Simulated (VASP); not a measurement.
Write the native input for VASP 6.6.1 that does the following.

```yaml
Task: relaxation of cell and atoms
Functional: PBE
Potentials_or_basis: VASP PAW PBE potentials, release 64 (Ir)
Cutoff: 600 eV
k_mesh: 21 × 21 × 6
Occupations: gaussian, width 0.1 eV
Spin: no spin polarisation
Dipole_correction: no
Further_INCAR_settings: ALGO = Normal; EDIFF = 1e-07; IBRION = 2; EDIFFG = -0.01; NSW = 100; ISIF = 3
```

The structure of Ir lies in POSCAR:

```
Ir
1.0
    2.7463478876      0.0000000000      0.0000000000
   -1.3731739438      2.3784070383      0.0000000000
    0.0000000000      0.0000000000      8.8977182189
Ir
4
Direct
    0.0000000000      0.0000000000      0.0000000000
    0.0000000000      0.0000000000      0.5000000000
    0.3333333333      0.6666666667      0.7500000000
    0.6666666667      0.3333333333      0.2500000000
```

The input as run:

INCAR

```
SYSTEM = Ir
PREC = Accurate ; ENCUT = 600
EDIFF = 1E-7 ; ISMEAR = 0
SIGMA = 0.1 ; LREAL = .False.
LASPH = .True. ; NELM = 100
ALGO = Normal ; ISIF = 3
LWAVE = .False. ; LCHARG = .False.
GGA = PE ; IBRION = 2
NSW = 100 ; EDIFFG = -0.01
```

KPOINTS

```
Automatic mesh
0
Gamma
  21 21 6
  0 0 0
```

Potentials or basis: VASP PAW PBE potentials, release 64 (Ir).

The run is started by

```bash
$ cat potpaw_PBE.64/Ir/POTCAR > POTCAR
$ mpirun -np 1 vasp_std > vasp.out
```

It gave:

The relaxed volume is 14.55 Å³/atom, the relaxed cell is a = 2.741 Å, b = 2.741 Å, c = 8.943 Å, α = 90.00°, β = 90.00°, γ = 120.00° and the space group after relaxing (to 0.05 Å) is P6_3/mmc (No. 194). The energy gained by relaxing is 0.7 meV/atom, the ionic steps are 5 and the pressure after relaxing is 0.0 GPa.

Run time: 6.5 min on 1 thread of Intel(R) Xeon(R) 6975P-C (Granite Rapids), on a shared host, peak memory 0.37 GiB.

A closer look at the VASP input:

The output of the VASP run above holds a warning:

```
Your highest band is occupied at some k-points! Unless you are
performing a calculation for an insulator or semiconductor, without
unoccupied bands, you have included TOO FEW BANDS!! Please increase
the parameter NBANDS in file INCAR to ensure that the highest band
is unoccupied at all k-points. It is always recommended to include
a few unoccupied bands to accelerate the convergence of
molecular-dynamics runs (even for insulators or semiconductors),
since the presence of unoccupied bands improves wavefunction
prediction and helps to suppress 'band-crossings'.
```

With 22 bands the highest one wasn't always empty. A run without an empty band can't tell whether further states should be occupied, and if they should, its results are off.

The run was repeated with this line in the INCAR, and nothing else changed:

```
NBANDS = 31
```

The warning no longer appears.

|  | first run | second run |
| --- | --- | --- |
| relaxed volume per atom (Å³) | 14.55 | 14.55 |
| relaxed length of the first cell vector (Å) | 2.741 | 2.741 |
| relaxed length of the third cell vector (Å) | 8.943 | 8.943 |

Here the values hardly move, which could only be known by checking.

Both runs used VASP 6.6.1, the later one in a build with local bug fixes. The second took 11 min on one core of an Intel Xeon 6975P-C, on a shared host.
